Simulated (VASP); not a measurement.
Input of a VASP 6.6.1 run:

INCAR

```
PREC = Accurate
ENCUT = 600
EDIFF = 1E-6
ISMEAR = 0
SIGMA = 0.1
LREAL = False
LASPH = True
NELM = 80
ALGO = Fast
ISIF = 3
LWAVE = False
LCHARG = False
GGA = PS
IBRION = 2
NSW = 100
EDIFFG = -0.01
```

File KPOINTS:

```
regular mesh
0
Gamma
  12 12 10
```

POSCAR

```
Ir
1.0
    4.2285370282      0.0000000000      0.0000000000
   -2.1142685141      3.6620204873      0.0000000000
    0.0000000000      0.0000000000      4.8007405458
Ir
4
Direct
    0.0000000000      0.0000000000      0.2500000000
    0.0000000000      0.0000000000      0.7500000000
    0.3333333333      0.6666666667      0.7500000000
    0.6666666667      0.3333333333      0.2500000000
```

Potentials or basis: VASP PAW PBE potentials, release 64 (Ir).

Run with:

```bash
$ cat potpaw_PBE.64/Ir/POTCAR > POTCAR
$ mpirun -np 1 vasp_std > vasp.out
```

Question: What does it give for the relaxed cell?

Answer: a = 4.228 Å, b = 4.228 Å, c = 4.817 Å, α = 90.00°, β = 90.00°, γ = 120.00°.

Question: Predict the relaxed volume.

Answer: 18.64 Å³/atom.

Question: Estimate the space group after relaxing (to 0.05 Å).

Answer: P6_3/mmc (No. 194).

The path:
```csv
step,energy change (eV),largest force (eV/Å),pressure (GPa),volume (Å³)
1,0.0000,0.0000,0.55,74.34
2,0.0013,0.0000,-1.39,75.03
3,-0.0005,0.0000,-0.12,74.58
4,-0.0007,0.0000,0.05,74.56
5,-0.0007,0.0000,0.01,74.56
```

Caveat: the PAW data sets were made with another functional, which shifts forces and pressure a little.

Cost: the PBEsol cell relaxation behind this (4 atoms in its input) needed 4.8 min of wall time on one MPI rank of Intel Xeon 6975P-C (Granite Rapids). The host was shared, so the time is rough.

Refining the calculation:

There is a warning in the output of the VASP run above:

```
Your highest band is occupied at some k-points! Unless you are
performing a calculation for an insulator or semiconductor, without
unoccupied bands, you have included TOO FEW BANDS!! Please increase
the parameter NBANDS in file INCAR to ensure that the highest band
is unoccupied at all k-points. It is always recommended to include
a few unoccupied bands to accelerate the convergence of
molecular-dynamics runs (even for insulators or semiconductors),
since the presence of unoccupied bands improves wavefunction
prediction and helps to suppress 'band-crossings'.
```

With 22 bands the highest one wasn't always empty. A run without an empty band can't tell whether further states should be occupied, and if they should, its results are off.

The run was repeated with this line in the INCAR, and nothing else changed:

```
NBANDS = 31
```

The warning no longer appears.

|  | first run | second run |
| --- | --- | --- |
| relaxed volume per atom (Å³) | 18.64 | 18.64 |
| relaxed length of the first cell vector (Å) | 4.228 | 4.228 |
| relaxed length of the third cell vector (Å) | 4.817 | 4.817 |

Here the values hardly move, which could only be known by checking.

Both runs used VASP 6.6.1, the later one in a build with local bug fixes. The second took 11 min on one core of an Intel Xeon Platinum 8259CL, on a shared host.
